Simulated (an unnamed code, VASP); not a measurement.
# TeMoS: VASP beside the unnamed code, part 2 of 2

Aim: how closely do two programs agree when they are given the same cell, functional and k mesh? Of the first pair: The structure shown is the start of the unnamed-code relaxation below; VASP solves that cell, so the two are compared at the walk's first step.

VASP 6.6.1 and the unnamed code.

So far: Starting point; the unnamed code: relaxation, PBE; VASP: single point, PBE, start cell, pair 1.

## 3. VASP: single point, PBE, start cell, pair 1 (continued)

Level of this step: PBE, no spin polarisation; plane waves and PAW (Te, Mo_sv, S) (VASP).

Numbers of over 12 decimals in the logs are rounded to 6 here.

Parts of OUTCAR (step 3):

```text
ion  position               nearest neighbor table
   1  0.667  0.333  0.260-   2 2.63   2 2.63   2 2.63
   2  0.000  0.000  0.318-   3 2.52   3 2.52   3 2.52   1 2.63   1 2.63   1 2.63
   3  0.667  0.333  0.370-   2 2.52   2 2.52   2 2.52

  LATTYP: Found a hexagonal cell.
 ALAT       =     3.3915370000
 C/A-ratio  =     8.9891936901

 Subroutine GETGRP returns: Found  6 space group operations
 (whereof  6 operations were pure point group operations)

The static configuration has the point symmetry C_3v.

 Found     12 irreducible k-points:

   k-points           NKPTS =     12   k-points in BZ     NKDIM =     12   number of bands    NBANDS=     19

   dimension x,y,z NGX =    24 NGY =   24 NGZ =  200
   dimension x,y,z NGXF=    48 NGYF=   48 NGZF=  400

   ENCUT  =  400.0 eV  29.40 Ry    5.42 a.u.   5.53  5.53 49.72*2*pi/ulx,y,z

   NELECT =      26.0000    total number of electrons

 k-points in reciprocal lattice and weights: Automatic mesh
   0.00000000  0.00000000  0.00000000       0.012
   0.11111111  0.00000000  0.00000000       0.074
   0.22222222 -0.00000000  0.00000000       0.074
   0.33333333  0.00000000  0.00000000       0.074
   0.44444444 -0.00000000  0.00000000       0.074
   0.11111111  0.11111111  0.00000000       0.074
   0.22222222  0.11111111  0.00000000       0.148
   0.33333333  0.11111111  0.00000000       0.148
   0.44444444  0.11111111  0.00000000       0.074
   0.22222222  0.22222222  0.00000000       0.074
   0.33333333  0.22222222  0.00000000       0.148
   0.33333333  0.33333333  0.00000000       0.025

 dipolmoment           0.000000      0.000000      0.064770 electrons x Angstroem

 average (electrostatic) potential at core
       1 -96.8892       2 -84.2683       3 -93.9137

 E-fermi :  -2.1094

 k-point     1 :       0.0000    0.0000    0.0000
  band No.  band energies     occupation
    ...
      9      -4.9682      2.00000
     10      -4.5115      2.00000
     11      -3.7832      2.00000
     12      -3.7832      2.00000
     13      -2.8141      2.00000
     14      -0.4424      0.00000
     15      -0.4424      0.00000
     16       1.2454      0.00000
     17       1.2454      0.00000
     18       1.5456      0.00000
    ...

 k-point     2 :       0.1111    0.0000    0.0000
  band No.  band energies     occupation
    ...
      9      -4.8640      2.00000
     10      -4.7620      2.00000
     11      -3.9675      2.00000
     12      -3.7223      2.00000
     13      -2.8884      2.00000
     14      -0.6351      0.00000
     15      -0.3862      0.00000
     16       0.3609      0.00000
     17       1.0890      0.00000
     18       1.8019      0.00000
    ...

 k-point     3 :       0.2222   -0.0000    0.0000
  band No.  band energies     occupation
    ...
      9      -5.5595      2.00000
     10      -4.8390      2.00000
     11      -4.0747      2.00000
     12      -3.8776      2.00000
     13      -3.2691      2.00000
     14      -0.8310      0.00000
     15      -0.5372      0.00000
     16      -0.2862      0.00000
     17       1.0312      0.00000
     18       2.4005      0.00000
    ...

  Total       -0.0393229     -0.0393229      0.8664877     -0.0000000      0.0000000      0.0000000
  in kB       -0.2074509     -0.2074508      4.5712184     -0.0000000      0.0000000      0.0000000
  external PRESSURE =       1.3854389 kB  Pullay stress =       0.0000000 kB

  energy-cutoff  :      400.00
  volume of cell :      303.70
      direct lattice vectors                 reciprocal lattice vectors
     3.391537000  0.000000000  0.000000000     0.294851567  0.170232593  0.000000000
    -1.695768000  2.937157000  0.000000000     0.000000000  0.340465287  0.000000000
     0.000000000  0.000000000 30.487183000     0.000000000  0.000000000  0.032800669

 POSITION                                       TOTAL-FORCE (eV/Angst)
 -----------------------------------------------------------------------------------
      1.69577      0.97905      7.93147         0.000000     -0.000000     -1.744329
      0.00000      0.00000      9.69269        -0.000000     -0.000000      3.065843
      1.69577      0.97905     11.27506        -0.000000      0.000000     -1.321513
 -----------------------------------------------------------------------------------
    total drift:                                0.000508      0.000254     -0.000529

  FREE ENERGIE OF THE ION-ELECTRON SYSTEM (eV)
  ---------------------------------------------------
  free  energy   TOTEN  =       -19.5394526069 eV

  energy  without entropy=      -19.5394524049  energy(sigma->0) =      -19.53945251

 vacuum level on the upper side and lower side of the slab         3.318         2.142

 total charge
# of ion       s       p       d       tot
------------------------------------------
    1        1.385   2.037   0.079   3.501
    2        2.265   6.171   3.938  12.374
    3        1.362   2.278   0.000   3.641
--------------------------------------------------
tot          5.012  10.487   4.017  19.516

[... 3 further parts left out ...]
```

This run has no spin polarisation, so a moment on Mo, if there is one, isn't seen. The gap is read on the k-mesh alone, so it is an upper bound where the band edges lie off the mesh.

## 4. Side by side

Known differences besides the potentials themselves: the unnamed code cuts the interaction across the vacuum, VASP repeats the sheet with a dipole correction (LDIPOL); the data sets hold 36 valence electrons in the unnamed code (on its default PAW (the set named soft_2) files) and 26 in VASP; the cutoff is 420 eV in the unnamed code and 400 eV in VASP. Total energies have different zeros and are not compared.

Forces (eV/Å; atoms numbered as in POSCAR):

```
atom       unnamed x, y, z          VASP x, y, z
 Te1  0.000, 0.000, -1.723  0.000, 0.000, -1.744
 Mo2   0.000, 0.000, 3.042   0.000, 0.000, 3.066
  S3  0.000, 0.000, -1.319  0.000, 0.000, -1.322
```

The forces differ by 11 meV/Å r.m.s., which is 0.9 % of the r.m.s. force of 1.256 eV/Å (both taken over all components). Where the cell holds vacuum, a pressure given here is an average over it and none of the material.

## 5. The unnamed code: relaxation, PBE

This run makes the geometry at which the two programs are then compared.

The structure compared here is the end of the unnamed-code relaxation.

This is the run of step 2 again, met here at its other cell.

## 6. VASP: single point, PBE, relaxed cell, pair 2

The same cell, functional, mesh and smearing now go to VASP, with its own data sets.

Contents of INCAR:

```
SYSTEM = TeMoS
PREC = Accurate
ENCUT = 400
EDIFF = 1E-06
NELM = 120
ISMEAR = -1
SIGMA = 0.05
LREAL = .FALSE.
ALGO = Normal
GGA = PE
NBANDS = 19
LASPH = .TRUE.
LORBIT = 11
LWAVE = .FALSE.
LCHARG = .FALSE.
ISIF = 2
LDIPOL = .TRUE.
IDIPOL = 3
DIPOL = 0.5 0.5 0.316
LVHAR = .TRUE.
GGA_COMPAT = .FALSE.
EFERMI = MIDGAP
NELMDL = -8
KPAR = 2
```

Contents of POSCAR:

```
TeMoS
1.0
    3.3671739440      0.0000000000      0.0000000000
   -1.6835869720      2.9160581745      0.0000000000
    0.0000000000      0.0000000000     30.4871834033
Te Mo S
1 1 1
Direct
    0.6666666667      0.3333333333      0.2582467250
    0.0000000000      0.0000000000      0.3206928729
    0.6666666667      0.3333333333      0.3689741153
```

Contents of KPOINTS:

```
Automatic mesh
0
Gamma
9 9 1
0 0 0
```

Potentials, in the order of the species: Te, Mo_sv and S (PBE family, release 64).

Command:

```console
$ mpirun -np 2 vasp_std
```

The program printed:

```text
[... set-up lines as in an earlier step ...]
 entering main loop
       N       E                     dE             d eps       ncg     rms          rms(c)
DAV:   1     0.121131627903E+03    0.12113E+03   -0.11303E+04   648   0.818E+02
DAV:   2    -0.934009000150E+01   -0.13047E+03   -0.12622E+03   619   0.184E+02
DAV:   3    -0.207452037556E+02   -0.11405E+02   -0.11344E+02   650   0.493E+01
DAV:   4    -0.209290133777E+02   -0.18381E+00   -0.18316E+00   679   0.662E+00
[...]
DAV:  27    -0.197334398160E+02   -0.15114E-05   -0.16728E-08   307   0.466E-04    0.437E-04
DAV:  28    -0.197334414089E+02   -0.15929E-05   -0.36090E-08   317   0.544E-04    0.349E-04
DAV:  29    -0.197334418580E+02   -0.44910E-06   -0.68478E-09   293   0.342E-04
   1 F= -.19733442E+02 E0= -.19733440E+02  d E =-.298506E-05
```

From OUTCAR (step 6):

```text
  Total       -0.1091755     -0.1091755     -0.1016742      0.0000000      0.0000000      0.0000000
  in kB       -0.5843280     -0.5843280     -0.5441798      0.0000000      0.0000000      0.0000000
  external PRESSURE =      -0.5709453 kB  Pullay stress =       0.0000000 kB

 POSITION                                       TOTAL-FORCE (eV/Angst)
 -----------------------------------------------------------------------------------
      1.68359      0.97202      7.87322         0.000000     -0.000000     -0.010184
      0.00000      0.00000      9.77702        -0.000000      0.000000      0.014557
      1.68359      0.97202     11.24898        -0.000000     -0.000000     -0.004372
 -----------------------------------------------------------------------------------
    total drift:                               -0.000000      0.000000     -0.000455

  FREE ENERGIE OF THE ION-ELECTRON SYSTEM (eV)
  ---------------------------------------------------
  free  energy   TOTEN  =       -19.7334418580 eV

  energy  without entropy=      -19.7334388730  energy(sigma->0) =      -19.73344037

[... 1 part as in an earlier step ...]

[... 2 further parts left out ...]
[key lines of the parts left out:]
E-fermi :  -1.8535
```

## 7. Differences

What differs besides the data sets and the points named for the pairs above, as far as they apply: the data sets hold 36 valence electrons in the unnamed code (on its default PAW (the set named soft_2) files) and 26 in VASP. Total energies have different zeros and are not compared.

The two programs side by side:

| quantity | unnamed code | VASP | difference |
| --- | --- | --- | --- |
| gap on the k mesh (eV) | 1.002 | 1.012 | -0.010 |

The largest component of a force difference here is 14 meV/Å. A gap on the mesh is an upper bound, since the band edges may lie between its points. Where the cell holds vacuum, a pressure given here is an average over it and none of the material.

## 8. Results

```
r.m.s. force difference (single point, PBE, start cell, pair 1)           : 0.86 % of the r.m.s. force
difference in gap on the k mesh (single point, PBE, relaxed cell, pair 2) : -0.0097 eV
```

**Reading.** The r.m.s. force difference is 0.86 % of the r.m.s. force (single point, PBE, start cell, pair 1), within the 3 % picked in this series as the mark of a large difference. The data sets hold unlike numbers of valence electrons (36 in the unnamed code and 26 in VASP), so part of the differences may come from the potentials. 1 further pair of this series is not shown here. How closely two codes agree says nothing of how well the functional describes the real material.

[Lines on the potential files, build, host, timing and source positions are cut from VASP's logs without a mark.]

[Logs are printed without paths, hosts, clocks, repeated set-up lines and the standing remarks that a program may print on its own settings, such as how far it seeks lower states.]

[Hosts, paths, dates, database ids (printed as entryN), source tags and the programs' standing remarks are cut or masked in the printed files.]

[VASP runs that did not converge can be left out without a line of their own.]
